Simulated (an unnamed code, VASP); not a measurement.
# MgO: VASP beside the unnamed code

INCAR

```
SYSTEM = MgO
PREC = Accurate ; ENCUT = 600
EDIFF = 1E-6 ; ISMEAR = 0
SIGMA = 0.05 ; LREAL = .FALSE.
LASPH = .TRUE. ; NELM = 120
ALGO = Normal ; ISIF = 2
LWAVE = .FALSE. ; LCHARG = .FALSE.
GGA = CA ; NBANDS = 15
GGA_COMPAT = .FALSE.
```

The input KPOINTS:

```
Automatic mesh
0
G
  9 9 8
  0 0 0
```

POSCAR

```
MgO
1.0
    2.9380209034      0.0000000000      0.0000000000
   -1.4690104517      2.5444007392      0.0000000000
    0.0000000000      0.0000000000      2.6394848000
Mg O
1 1
Direct
    0.0000000000      0.0000000000      0.0000000000
    0.3333333333      0.6666666667      0.5000000000
```

Input for the unnamed code:

```yaml
crystal:
  lattice:
    - [2.9380209034, 0.0, 0.0]
    - [-1.4690104517, 2.5444007392, 0.0]
    - [0.0, 0.0, 2.6394848]
  atoms:
    - { symbol: Mg, position: [0.0, 0.0, 0.0] }
    - { symbol: O, position: [0.3333333333, 0.6666666667, 0.5] }
basis:
  ecutwfc: 420
kpoints:
  mp_grid: { grid: [9, 9, 8] }
hamiltonian:
  xc: lda
scf:
  occupations: { method: gaussian, width: 0.05 }
output:
  forces: true
  stress: true
  eigenvalues: true
```

Change from the starting cell: strain +0.000 along x and y, -0.015 along z, atoms carried along.

Alike in both runs: task single point; functional LDA; k mesh 9 × 9 × 8; occupations gaussian, width 0.05 eV; no spin polarisation.

|  | VASP | unnamed code |
| --- | --- | --- |
| version | VASP 6.6.1 | unnamed code |
| potentials or method | VASP PAW LDA potentials, release 64 (Mg_sv, O), cutoff 600 eV | scalar-relativistic, plane waves, PAW |
| valence electrons in the cell | 16 | 16 |

The unnamed code gave:

| Property | Result |
| --- | --- |
| gap on the k mesh at the Fermi level (eV) | 2.97 |
| least direct gap on the mesh (eV) | 3.35 |

What did VASP give for the same quantities?

gap on the k mesh at the Fermi level (eV): 2.99; least direct gap on the mesh (eV): 3.37.

LDA's correlation is that of Perdew and Zunger in VASP and of Perdew and Wang (1992) in the unnamed code.

Noted on VASP's run: the cutoff is short for stress, so the pressure is rough.

Refining the calculation:

A setting needs another look in the VASP run above. ENCUT = 600 eV leaves little margin over the default cutoff (ENMAX) of the Mg_sv potential. An incomplete basis shows most in the stress, where it acts as a false pressure (Pulay stress), and so also in a relaxed cell. The usual choice for stresses is about 1.3 times the largest ENMAX.

The run was repeated with this line in the INCAR, and nothing else changed:

```
ENCUT = 650
```

|  | first run | second run |
| --- | --- | --- |
| pressure (GPa) | -6.99 | -7.32 |
| gap on the k mesh (eV) | 2.99 | 2.99 |

With the change the pressure falls by 0.33 GPa. As far as this setting goes, the second run's values are the better ones. The other settings and the input cell are as before, and weren't tested.

Both runs used VASP 6.6.1, the later one in a build with local bug fixes that don't change this comparison.

Command line of the VASP run:

```sh
cat potpaw_LDA.64/Mg_sv/POTCAR potpaw_LDA.64/O/POTCAR > POTCAR
mpirun -np 1 vasp_std > vasp.out
```
